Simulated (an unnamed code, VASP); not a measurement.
Two plane-wave programs on InSb4

File INCAR:

```
SYSTEM = InSb4
ALGO = Normal
EDIFF = 1E-7
EDIFFG = -0.04
ENCUT = 600
GGA = PE
IBRION = 2
ISIF = 3
ISMEAR = 0
LASPH = .True.
LCHARG = .False.
LREAL = .False.
LWAVE = .False.
NELM = 60
NSW = 90
PREC = Accurate
SIGMA = 0.1
```

File KPOINTS:

```
k-points
0
Gamma
  4 4 4
  0 0 0
```

File POSCAR:

```
InSb4
1.0
   -3.4631125100      3.4631125100      3.4631125100
    3.4631125100     -3.4631125100      3.4631125100
    3.4631125100      3.4631125100     -3.4631125100
In Sb
1 4
Direct
    0.0000000000      0.0000000000      0.0000000000
    0.5000000000      0.5000000000      0.5000000000
    0.0000000000      0.0000000000      0.5000000000
    0.0000000000      0.5000000000      0.0000000000
    0.5000000000      0.0000000000      0.0000000000
```

Input for the unnamed code:

```yaml
crystal:
  lattice:
    - [-3.46311251, 3.46311251, 3.46311251]
    - [3.46311251, -3.46311251, 3.46311251]
    - [3.46311251, 3.46311251, -3.46311251]
  atoms:
    - { symbol: In, position: [0.0, 0.0, 0.0] }
    - { symbol: Sb, position: [0.5, 0.5, 0.5] }
    - { symbol: Sb, position: [0.0, 0.0, 0.5] }
    - { symbol: Sb, position: [0.0, 0.5, 0.0] }
    - { symbol: Sb, position: [0.5, 0.0, 0.0] }
basis:
  ecutwfc: 420
kpoints:
  mp_grid: { grid: [4, 4, 4] }
hamiltonian:
  xc: pbe
scf:
  occupations: { method: gaussian, width: 0.1 }
  lower_state_search: "off"
output:
  forces: true
  stress: true
  eigenvalues: true
relax:
  adjacent_minimum: "off"
  f_tol: 0.04
  max_steps: 70
  cell: { stress_tol: 0.4 }
```

Alike in both runs: task relaxation of cell and atoms; functional PBE; k mesh 4 × 4 × 4; occupations gaussian, width 0.1 eV; no spin polarisation.

```csv
,VASP,unnamed code
version,VASP 6.6.1,unnamed code
potentials or method,"VASP PAW PBE potentials, release 64 (In_d, Sb), cutoff 600 eV","scalar-relativistic, plane waves, PAW"
valence electrons in the cell,33,73
```

The unnamed code gave:

* gap on the k mesh at the Fermi level, each at its own relaxed structure (eV): none
* relaxed volume (Å³/atom): 32.82
* relaxed cell length with the largest relative difference (Å): 5.974

Task: Estimate VASP's values.

Result: gap on the k mesh at the Fermi level, each at its own relaxed structure (eV): none; relaxed volume (Å³/atom): 32.78; relaxed cell length with the largest relative difference (Å): 5.971.

A gap of «none» marks a metal or a gap that the smearing closes. VASP's potentials hold 33 valence electrons a cell and the unnamed code's 73, so a difference there can come from the potentials and not from the codes.

Neither program's run includes spin-orbit coupling. Noted on VASP's run: too few bands were computed for a metal, which may touch its energy and stress.

Run times:

- unnamed code: 7.9 s of wall time on 1 thread of an AMD EPYC 7B13 (Zen 3), started by `dft run input.yaml --threads 1 --pin off --max-ram 2048MiB --backend cpu --events-out ev --progress --plain --runs-dir out`.

Each run was timed once on a host shared with other jobs, which can slow it. The unnamed code's time covers its whole relaxation, of 3 steps. The unnamed code was a development build.

A second look at the settings:

The output of the VASP run above holds a warning:

```
Your highest band is occupied at some k-points! Unless you are
performing a calculation for an insulator or semiconductor, without
unoccupied bands, you have included TOO FEW BANDS!! Please increase
the parameter NBANDS in file INCAR to ensure that the highest band
is unoccupied at all k-points. It is always recommended to include
a few unoccupied bands to accelerate the convergence of
molecular-dynamics runs (even for insulators or semiconductors),
since the presence of unoccupied bands improves wavefunction
prediction and helps to suppress 'band-crossings'.
```

With 20 bands the highest one wasn't always empty. A run without an empty band can't tell whether further states should be occupied, and if they should, its results are off.

So the calculation was run again with this line in the INCAR, all else as before:

```
NBANDS = 28
```

The warning no longer appears.

|  | first run | second run |
| --- | --- | --- |
| energy per atom, σ → 0 (eV) | -3.4822 | -3.4885 |
| relaxed volume per atom (Å³) | 32.78 | 32.77 |
| relaxed length of the first cell vector (Å) | 5.971 | 5.971 |

With the change the energy per atom falls by 0.0063 eV. As far as this setting goes, the second run's values are the better ones. The other settings and the input cell are as before, and weren't tested.

Both runs used VASP 6.6.1, the later one in a build with local bug fixes that don't change this comparison.
